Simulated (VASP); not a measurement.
# Adsorption of C2H2 on the (0 0 1) face of PtSe2, part 5 of 6

Wanted: the adsorption energy and geometry of C2H2 on the (0 0 1) face of PtSe2. The molecule starts over a hollow site, flat. The start is a cell from a database of measured crystal structures.

VASP 6.6.1, plane waves and PAW; the level of theory is named at each step.

So far. Step 4 (The free molecule): The run ended after 6 ionic steps, 0.010 eV below its first step, once the forces on the free atoms met EDIFFG = -0.03. Step 4 (The free molecule): Energy at zero smearing: -23.24135 eV.

The database entry behind the starting cell has ideal inner coordinates that were not refined, so it need not match the best structure at ambient conditions.

**7. Potential and states with the molecule**

Level of this step: PBEsol; plane waves and PAW (Se, Pt, C, H) (VASP).

A static run like the clean slab's shows how the vacuum level shifts, by charge transfer, by any dipole of the adsorbate and by the slab's own rearrangement.

Input file INCAR:

```
SYSTEM = HPt2CSe4
PREC = Normal
ENCUT = 400
EDIFF = 1E-06
NELM = 120
ISMEAR = 0
SIGMA = 0.05
LREAL = Auto
ALGO = Fast
GGA = PS
NBANDS = 85
LASPH = .TRUE.
LORBIT = 11
LWAVE = .FALSE.
LCHARG = .TRUE.
NCORE = 4
IDIPOL = 3
LDIPOL = .TRUE.
DIPOL = 0.5 0.5 0.508
LVHAR = .TRUE.
LVACPOTAV = .TRUE.
NEDOS = 1500
```

Input file POSCAR:

```
HPt2CSe4
1.0
    7.4480012092      0.0000000000      0.0000000000
   -3.7240006046      6.4501582546      0.0000000000
    0.0000000000      0.0000000000     20.5310000000
Se Pt C H
8 4 2 2
Direct
    0.3333333300      0.1666666700      0.3920900100
    0.3333333300      0.6666666700      0.3920900100
    0.8333333300      0.1666666700      0.3920900100
    0.8333333300      0.6666666700      0.3920900100
    0.1667863695      0.3331531322      0.5167665031
    0.1679406939      0.8342972203      0.5170851596
    0.6661406877      0.3317490955      0.5170313098
    0.6654974317      0.8340463384      0.5170750303
    0.9996920859      0.9997226996      0.4546769668
    0.0000703351      0.5002285601      0.4546311253
    0.4997789107      0.0001804852      0.4541320645
    0.5002834494      0.5000779441      0.4547119470
    0.8510589045      0.6837983786      0.6691515715
    0.9175433767      0.5657045488      0.6655207716
    0.7919666333      0.7889759414      0.6705504260
    0.9766002214      0.4605744275      0.6608358673
```

Input file KPOINTS:

```
Automatic mesh
0
Gamma
3 3 1
0 0 0
```

PAW data sets: Se, Pt, C and H (PBE family, release 64).

Run with:

```bash
$ mpirun -np 4 vasp_std
```

The log of the run:

```text
[... set-up lines as in an earlier step ...]
 entering main loop
       N       E                     dE             d eps       ncg     rms          rms(c)
DAV:   1     0.627084285349E+03    0.62708E+03   -0.29059E+04   850   0.710E+02
DAV:   2    -0.915504629154E+01   -0.63624E+03   -0.57241E+03  1164   0.166E+02
DAV:   3    -0.915135556803E+02   -0.82359E+02   -0.80905E+02  1052   0.635E+01
DAV:   4    -0.934848483732E+02   -0.19713E+01   -0.19650E+01  1044   0.113E+01
DAV:   5    -0.935263651469E+02   -0.41517E-01   -0.41502E-01  1060   0.161E+00    0.275E+01
RMM:   6    -0.878132337273E+02    0.57131E+01   -0.19336E+01  1015   0.105E+01    0.143E+01
RMM:   7    -0.866355007440E+02    0.11777E+01   -0.40975E+00  1013   0.509E+00    0.667E+00
RMM:   8    -0.863839355270E+02    0.25157E+00   -0.91655E-01  1081   0.237E+00    0.163E+00
RMM:   9    -0.863641565278E+02    0.19779E-01   -0.16122E-01  1035   0.944E-01    0.522E-01
RMM:  10    -0.863647328628E+02   -0.57633E-03   -0.26304E-02  1076   0.425E-01    0.227E-01
RMM:  11    -0.863656786365E+02   -0.94577E-03   -0.31361E-03  1102   0.153E-01    0.159E-01
RMM:  12    -0.863676295704E+02   -0.19509E-02   -0.19627E-03  1085   0.890E-02    0.636E-02
RMM:  13    -0.863681208905E+02   -0.49132E-03   -0.43884E-04  1116   0.464E-02    0.346E-02
RMM:  14    -0.863686815231E+02   -0.56063E-03   -0.16791E-04  1131   0.294E-02    0.249E-02
RMM:  15    -0.863690184098E+02   -0.33689E-03   -0.13365E-04  1131   0.195E-02    0.120E-02
RMM:  16    -0.863690757024E+02   -0.57293E-04   -0.33736E-05  1126   0.120E-02    0.113E-02
RMM:  17    -0.863691691804E+02   -0.93478E-04   -0.24395E-05  1062   0.822E-03    0.488E-03
RMM:  18    -0.863692001854E+02   -0.31005E-04   -0.11989E-05  1066   0.652E-03    0.691E-03
RMM:  19    -0.863692203375E+02   -0.20152E-04   -0.47002E-06   967   0.366E-03    0.130E-03
RMM:  20    -0.863692336429E+02   -0.13305E-04   -0.80702E-07   868   0.173E-03    0.111E-03
RMM:  21    -0.863692476806E+02   -0.14038E-04   -0.60838E-07   804   0.134E-03    0.489E-04
RMM:  22    -0.863692527668E+02   -0.50862E-05   -0.17260E-07   747   0.808E-04    0.424E-04
RMM:  23    -0.863692567253E+02   -0.39585E-05   -0.63736E-08   679   0.588E-04    0.244E-04
RMM:  24    -0.863692582413E+02   -0.15160E-05   -0.29353E-08   627   0.514E-04    0.201E-04
RMM:  25    -0.863692590755E+02   -0.83418E-06   -0.11999E-08   602   0.477E-04
 [... a notice as in an earlier step ...]

   1 F= -.86369259E+02 E0= -.86369259E+02  d E =-.693321E-11
```

Wall time 61 s (4 MPI ranks of Intel Xeon 6975P-C (Granite Rapids), shared host); peak memory 0.83 GiB.

OUTCAR, selected parts (step 7):

```text
   k-points           NKPTS =      5   k-points in BZ     NKDIM =      5   number of bands    NBANDS=     85

   NELECT =      98.0000    total number of electrons

 dipolmoment           0.000000      0.000000     -0.023404 electrons x Angstroem

 E-fermi :  -2.5152

 k-point     1 :       0.0000    0.0000    0.0000
  band No.  band energies     occupation
    ...
     45      -4.0884      2.00000
     46      -3.9229      2.00000
     47      -3.2706      2.00000
     48      -2.8202      2.00000
     49      -2.8178      2.00000
     50      -0.3654      0.00000
     51      -0.3492      0.00000
     52      -0.3060      0.00000
     53       0.0085      0.00000
     54       0.0219      0.00000
    ...

  Total       -1.8696196     -1.7881191     -0.2618846      0.0212294      0.0177696     -0.0096539
  in kB       -3.0369919     -2.9046033     -0.4254028      0.0344848      0.0288647     -0.0156817
  external PRESSURE =      -2.1223327 kB  Pullay stress =       0.0000000 kB

 POSITION                                       TOTAL-FORCE (eV/Angst)
 -----------------------------------------------------------------------------------
      1.86200      1.07503      8.05000        -0.041840      0.021248      0.009941
     -0.00000      4.30011      8.05000        -0.001453     -0.050946     -0.026447
      5.58600      1.07503      8.05000         0.037876      0.036497     -0.034398
      3.72400      4.30011      8.05000        -0.003836     -0.001010      0.061853
      0.00156      2.14889     10.60973        -0.022146      0.003035      0.024166
     -1.85610      5.38135     10.61628         0.020049     -0.001671     -0.027530
      3.72598      2.13983     10.61517        -0.012184      0.001203     -0.025462
      1.85064      5.37973     10.61607         0.025096      0.002941     -0.032451
      3.72274      6.44837      9.33497         0.013257      0.005744     -0.014118
     -1.86233      3.22655      9.33403        -0.004103     -0.008139      0.000215
      3.72168      0.00116      9.32379        -0.004143     -0.004285     -0.013222
      1.86382      3.22558      9.33569        -0.000294     -0.007746     -0.006569
      3.79222      4.41061     13.73835         0.037800     -0.022468     -0.014860
      4.72718      3.64888     13.66381         0.037070     -0.047276     -0.030423
      2.96042      5.08902     13.76707        -0.041026      0.023324      0.063579
      5.55854      2.97078     13.56762        -0.040122      0.049547      0.065727
 -----------------------------------------------------------------------------------
    total drift:                               -0.000456     -0.002170     -0.128046

  FREE ENERGIE OF THE ION-ELECTRON SYSTEM (eV)
  ---------------------------------------------------
  free  energy   TOTEN  =       -86.3692590755 eV

  energy  without entropy=      -86.3692590755  energy(sigma->0) =      -86.36925908

 vacuum level on the upper side and lower side of the slab         2.889         2.977

[... 5 parts as in an earlier step ...]

[... 10 further parts left out ...]
```

Numbers from this step:

| Property | Result |
| --- | --- |
| electronic cycles | 25 |
| electrons | 98 |
| free energy (TOTEN) | -86.3693 eV |
| Fermi energy | -2.515 eV |
| dipole moment | 0, 0, -0.02340 e·Å |
| vacuum levels | 2.889, 2.977 eV |
| ionisation potentials of the upper and lower face | 5.631, 5.719 eV |
| electron affinities of the upper and lower face | 4.006, 4.095 eV |
| gap on the k-mesh | 1.625 eV |
| least direct gap on the k-mesh | 1.730 eV |

The density of states has structure finer than the step of the table below, so its rows give means over 1 eV, whole bins alone (the curve runs from -12.0 to 9.53 eV). Peaks (eV: height): total -5.0: 32.9, -2.4: 55.3, -1.4: 34.6, 1.8: 46.3; Se s -4.7: 0.913, -3.6: 0.991, 1.8: 1.16, 6.1: 0.683; Se p -1.4: 10.7, -0.2: 13.2, 1.8: 14.4, 2.6: 9.05; Pt s -5.8: 3.88, -2.4: 2.79, 5.6: 3.89, 6.2: 2.19; Pt p -1.4: 2.24, -0.9: 1.83, -0.7: 1.83, 6.1: 1.69.

Means over bins of 0.085 eV. Table of density of states by energy, zero at the valence-band top; means over each step; 7 of 9 lines; values in states/eV/cell:

| energy (eV) | total | Se s | Se p | Pt s | Pt p | Pt d | C s |
| --- | --- | --- | --- | --- | --- | --- | --- |
| -10 | 0 | 0 | 0 | 0 | 0 | 0 | 0 |
| -9 | 0.770 | 1.5e-4 | 3.0e-4 | 3.2e-5 | 2.8e-5 | 1.5e-4 | 0.200 |
| -8 | 1.23 | 2.5e-4 | 4.9e-4 | 4.5e-5 | 4.9e-5 | 2.5e-4 | 0.319 |
| -7 | 1.98 | 2.6e-4 | 0.00346 | 0.00107 | 1.2e-4 | 0.00227 | 2.6e-5 |
| -6 | 4.53 | 0.0949 | 1.16 | 0.775 | 0.0317 | 0.940 | 2.0e-4 |
| -5 | 16.1 | 0.254 | 3.71 | 0.467 | 0.265 | 7.68 | 0.00116 |
| -4 | 13.8 | 0.253 | 3.03 | 0.348 | 0.454 | 6.25 | 0.00109 |
| -3 | 5.52 | 0.0373 | 0.551 | 0.0426 | 0.0766 | 3.96 | 3.0e-5 |
| -2 | 16.7 | 0.209 | 2.06 | 0.577 | 0.411 | 7.55 | 5.2e-4 |
| -1 | 13.1 | 0.120 | 4.36 | 0.0465 | 0.899 | 4.08 | 8.8e-4 |
| 0 | 6.14 | 0.00918 | 3.00 | 0.00171 | 0.352 | 0.872 | 0.00165 |
| 1 | 0.0415 | 0.00182 | 0.0110 | 6.1e-6 | 0.00106 | 0.0135 | 6.2e-6 |
| 2 | 12.2 | 0.332 | 3.88 | 0.0170 | 0.0752 | 3.97 | 0.00287 |
| 3 | 3.80 | 0.00179 | 1.65 | 1.9e-4 | 0.00792 | 1.15 | 1.2e-5 |
| 4 | 0.241 | 0.0124 | 0.00979 | 0.0352 | 6.7e-5 | 0.00939 | 3.8e-4 |
| 5 | 7.92 | 0.145 | 0.274 | 0.501 | 0.138 | 0.107 | 0.0379 |
| 6 | 13.0 | 0.276 | 1.05 | 1.30 | 0.420 | 0.221 | 0.0676 |
| 7 | 12.6 | 0.285 | 0.550 | 0.266 | 0.378 | 0.160 | 0.0940 |
| 8 | 15.1 | 0.186 | 0.633 | 0.0584 | 0.895 | 0.253 | 0.0763 |
| 9 | 7.16 | 0.0736 | 0.238 | 0.0358 | 0.221 | 0.150 | 0.0360 |

Zero at the Fermi level. The planar average of the electrostatic potential by height:

| height (Å) | planar average of the electrostatic potential (eV) |
| --- | --- |
| 0.0 | 5.43 |
| 0.5 | 5.49 |
| 1.0 | 5.49 |
| 1.5 | 5.49 |
| 2.0 | 5.49 |
| 2.5 | 5.49 |
| 3.0 | 5.49 |
| 3.5 | 5.49 |
| 4.0 | 5.49 |
| 4.5 | 5.49 |
| 5.0 | 5.49 |
| 5.5 | 5.47 |
| 6.0 | 5.38 |
| 6.5 | 5.03 |
| 7.0 | 3.55 |
| 7.5 | -2.97 |
| 8.0 | -7.17 |
| 8.5 | -8.71 |
| 9.0 | -10.0 |
| 9.5 | -10.9 |
| 10.0 | -9.02 |
| 10.5 | -7.60 |
| 11.0 | -5.24 |
| 11.5 | 2.36 |
| 12.0 | 4.70 |
| 12.5 | 5.08 |
| 13.0 | 4.39 |
| 13.5 | 1.85 |
| 14.0 | 2.28 |
| 14.5 | 4.69 |
| 15.0 | 5.26 |
| 15.5 | 5.37 |
| 16.0 | 5.40 |
| 16.5 | 5.40 |
| 17.0 | 5.41 |
| 17.5 | 5.41 |
| 18.0 | 5.41 |
| 18.5 | 5.41 |
| 19.0 | 5.41 |
| 19.5 | 5.41 |
| 20.0 | 5.41 |

Density of states in the PAW spheres, an atom over height of the layer and energy from the Fermi level.

Ten even steps from '0' (0.00 states/eV) to '9' (3.01 states/eV), each cell a mean:
```
000000
000000
222000
131000
131000
131000
010040
191020
080000
030000
040000
292000
030000
020000
292000
171000
010000
010000
000000
000232
000000
000000
```
Columns: height of the layer (Å) from 8 to 13.8 (not evenly spaced); rows upwards: energy from the Fermi level (eV) from -7.9 to 0.5.

Force by atom:

| atom | x (eV/Å) | y (eV/Å) | z (eV/Å) | size |
| --- | --- | --- | --- | --- |
| Se1 | -0.0418 | 0.0212 | 0.0099 | 0.0480 |
| Se2 | -0.0015 | -0.0509 | -0.0264 | 0.0574 |
| Se3 | 0.0379 | 0.0365 | -0.0344 | 0.0628 |
| Se4 | -0.0038 | -0.0010 | 0.0619 | 0.0620 |
| Se5 | -0.0221 | 0.0030 | 0.0242 | 0.0329 |
| Se6 | 0.0200 | -0.0017 | -0.0275 | 0.0341 |
| Se7 | -0.0122 | 0.0012 | -0.0255 | 0.0283 |
| Se8 | 0.0251 | 0.0029 | -0.0325 | 0.0411 |
| Pt9 | 0.0133 | 0.0057 | -0.0141 | 0.0202 |
| Pt10 | -0.0041 | -0.0081 | 0.0002 | 0.0091 |
| Pt11 | -0.0041 | -0.0043 | -0.0132 | 0.0145 |
| Pt12 | -0.0003 | -0.0077 | -0.0066 | 0.0102 |
| C13 | 0.0378 | -0.0225 | -0.0149 | 0.0464 |
| C14 | 0.0371 | -0.0473 | -0.0304 | 0.0673 |
| H15 | -0.0410 | 0.0233 | 0.0636 | 0.0792 |
| H16 | -0.0401 | 0.0495 | 0.0657 | 0.0916 |

Valence density in the ca plane at fractional y = 0.667, with atoms of Se and C within 0.2 Å of it. It is the smooth field of the valence electrons, not physical close to the nuclei.

Ten steps, logarithmic in the rise over the least value, from '0' (0.0 e/Å³) to '9' (2.1 e/Å³), each cell a mean:
```
00000012456776555444322357897531000000000000
00000013577777643332212368998642000000000000
00000024677477643221111368998642000000000000
00000024677367643221111357998631000000000000
00000013577777643332211246887531000000000000
00000012456776555443321134665320000000000000
00000001245556666655431112333210000000000000
00000000123456677766532101111000000000000000
00000000123456677766532100000000000000000000
00000001234556666665431000000000000000000000
00000012456776555444321000000000000000000000
00000013577777643332210000000000000000000000
00000024677477643221100000000000000000000000
00000024677367643221100000000000000000000000
00000013577777643332210000000000000000000000
00000012456776555444321000000000000000000000
00000001245566666655431111111000000000000000
00000000123456677766532122332110000000000000
00000000123456677766532234554310000000000000
00000001234556666665432246776421000000000000
```
Columns run along c (16.0 Å, from fractional 0.20 to 0.98 of the cell), rows up along a (7.4 Å). Atoms in or near the plane, at fractional coordinates: Se at (0.39, 0.33), Se at (0.39, 0.83), C at (0.67, 0.85).

Electrostatic potential energy in the ca plane at fractional y = 0.667, with atoms of Se and C within 0.2 Å of it. With pseudopotentials it is smooth inside the atoms' cores, unlike the true potential.

Values in eV, 11 rows by 16 columns, each cell a mean:
```
  3   3   0 -21 -10   0   1   3  -2 -17   2   3   3   3   3   3
  3   3  -5 -35 -24   1   2   3  -8 -33   0   3   3   3   3   3
  3   3  -2 -33 -17   0   1   2  -2 -16   1   3   3   3   3   3
  3   3   2  -3  -4  -3  -2   2   2   1   2   3   3   3   3   3
  3   3   2   1  -5  -7  -4   1   2   2   3   3   3   3   3   3
  3   3   2  -6  -4  -2  -1   2   3   2   3   3   3   3   3   3
  3   3  -2 -34 -19   1   1   2   3   3   3   3   3   3   3   3
  3   3  -4 -35 -24   1   2   2   3   3   3   3   3   3   3   3
  3   3   0 -17  -8  -1   0   2   3   3   3   3   3   3   3   3
  3   3   2   0  -4  -6  -4   2   2   2   3   3   3   3   3   3
  3   3   2   0  -4  -5  -3   2   1  -3   3   3   3   3   3   3
```
Columns run along c (16.0 Å, from fractional 0.22 to 1.00 of the cell; values clipped at the 3rd and 97th percentile), rows up along a (7.4 Å). Atoms in or near the plane, at fractional coordinates: Se at (0.39, 0.33), Se at (0.39, 0.83), C at (0.67, 0.85).

The map of layer states is cut here 0.5 eV above the Fermi level, so it leaves out the states above that.

At the end the adsorbate's closest contact with the slab is H-Se at 3.35 Å, 1.15 Å to the side of the slab's atom, and its lowest atom lies 2.95 Å above the highest atom of the slab.

The vacuum level lies 5.63 eV above the highest filled level at the upper face; the two faces differ by 0.09 eV, the step that the slab's dipole of -0.023 e·Å makes.

VASP counts the dipole in electrons times Å, so a positive number points the physical dipole along −c.

The program found no field-free point at its default tolerance, but its printed level agrees with the flat part of the planar average.

**8. Putting the energies together**

This step: slab, PBEsol; plane waves and PAW (VASP 6.6.1).

Derived from the runs above.

This step gave:

```yaml
adsorption_energy: -0.01990 eV
highest_filled_level_below_the_vacuum_with_the_molecule: 5.631 eV
shortest_molecule_surface_distance: 3.353 Å
nearest_pair: H-Se
change_of_that_level_s_depth: -0.1208 eV
ionisation_potential_at_the_upper_face: 5.752 eV
```

Adsorption energy = -86.369 eV (slab with the molecule) less -63.108 eV (clean slab) less -23.241 eV (free molecule), all at zero smearing; the cell's area is 48.0 Å².

**Correction: a relaxation that ran out of steps**

The run discussed here is from an earlier part, so its input isn't shown above.

The relaxation behind the adsorption energy ended at its limit of NSW = 70 steps, with a force of 0.114 eV/Å left where EDIFFG asks for 0.05. VASP then ends normally. The only sign is that its log lacks the line "reached required accuracy", and the last energy was used as if it were relaxed.

Below, "first run" is the relaxation of HPt2CSe4 at PBEsol, whose input and log are not printed here. The rerun goes on from that run's CONTCAR, with more steps and a tighter EDIFF for cleaner forces, until it meets the threshold. It then goes on with the threshold halved each time, to test it. Changes from the first run's INCAR to the last run's:

```diff
-EDIFF = 1E-05
+EDIFF = 1E-06
-NSW = 70
+NSW = 200
-EDIFFG = -0.05
+EDIFFG = -0.0125
+NELMIN = 5
+KPAR = 2
```

KPAR sets how the ranks divide the work, and VASP may round the number of bands up to suit it. Started by `mpirun -np 8 vasp_std`, the last run ends with:

```text
RMM:   3    -0.863787587243E+02   -0.13227E-06   -0.10873E-06   361   0.400E-03    0.119E-03
RMM:   4    -0.863787587564E+02   -0.32072E-07   -0.21365E-07   349   0.169E-03    0.103E-03
RMM:   5    -0.863787587925E+02   -0.36142E-07   -0.76439E-08   308   0.108E-03
  57 F= -.86378759E+02 E0= -.86378759E+02  d E =0.428055E-06
 curvature:  -2.45 expect dE=-0.372E-04 dE for cont linesearch -0.185E-06
 trial: gam= 0.24653 g(F)=  0.152E-04 g(S)=  0.000E+00 ort = 0.383E-05 (trialstep = 0.271E+00)
 search vector abs. value=  0.289E-04
 reached required accuracy - stopping structural energy minimisation
```

The runs side by side:

| run | EDIFFG | largest force on a free atom (eV/Å) | energy (eV) | adsorption energy (eV) | wall time |
| --- | --- | --- | --- | --- | --- |
| first run | -0.05 | 0.114 | -86.369 | -0.020 | 9.5 min on 4 ranks |
| continued | -0.05 | 0.036 | -86.371 | -0.022 | 2.6 min on 8 ranks |
| continued, tighter | -0.025 | 0.024 | -86.379 | -0.029 | 21 min on 8 ranks |
| continued, tighter | -0.0125 | 0.010 | -86.379 | -0.029 | 9.2 min on 8 ranks |

The last two rows agree within 0.001 eV, so the tabulated values have converged to about that. The first run was on 4 MPI ranks of Intel Xeon 6975P-C (Granite Rapids), shared host. The later ones used another build of VASP 6.6.1, on AMD EPYC (Zen 3, Zen 4 and Zen 5) in virtual machines on shared hosts, so their times compare only roughly.

The adsorption energy goes from -0.020 to -0.029 eV, and the new value replaces the first. The atoms have moved on from the geometry described above, and other results on that geometry weren't redone in this section.

[end of part 5 of 6]

[Lines on the potential files, build, host, timing and source positions are cut from VASP's logs without a mark.]

[Logs are printed without paths, hosts, clocks, repeated set-up lines and the standing remarks that a program may print on its own settings, such as how far it seeks lower states.]

[Hosts, paths, dates, database ids (printed as entryN), source tags and the programs' standing remarks are cut or masked in the printed files.]

[Runs that stopped without an error message from VASP are left out.]

[In band tables of VASP the shares of atoms and orbitals are scaled to a sum of 1 inside the atoms' spheres.]
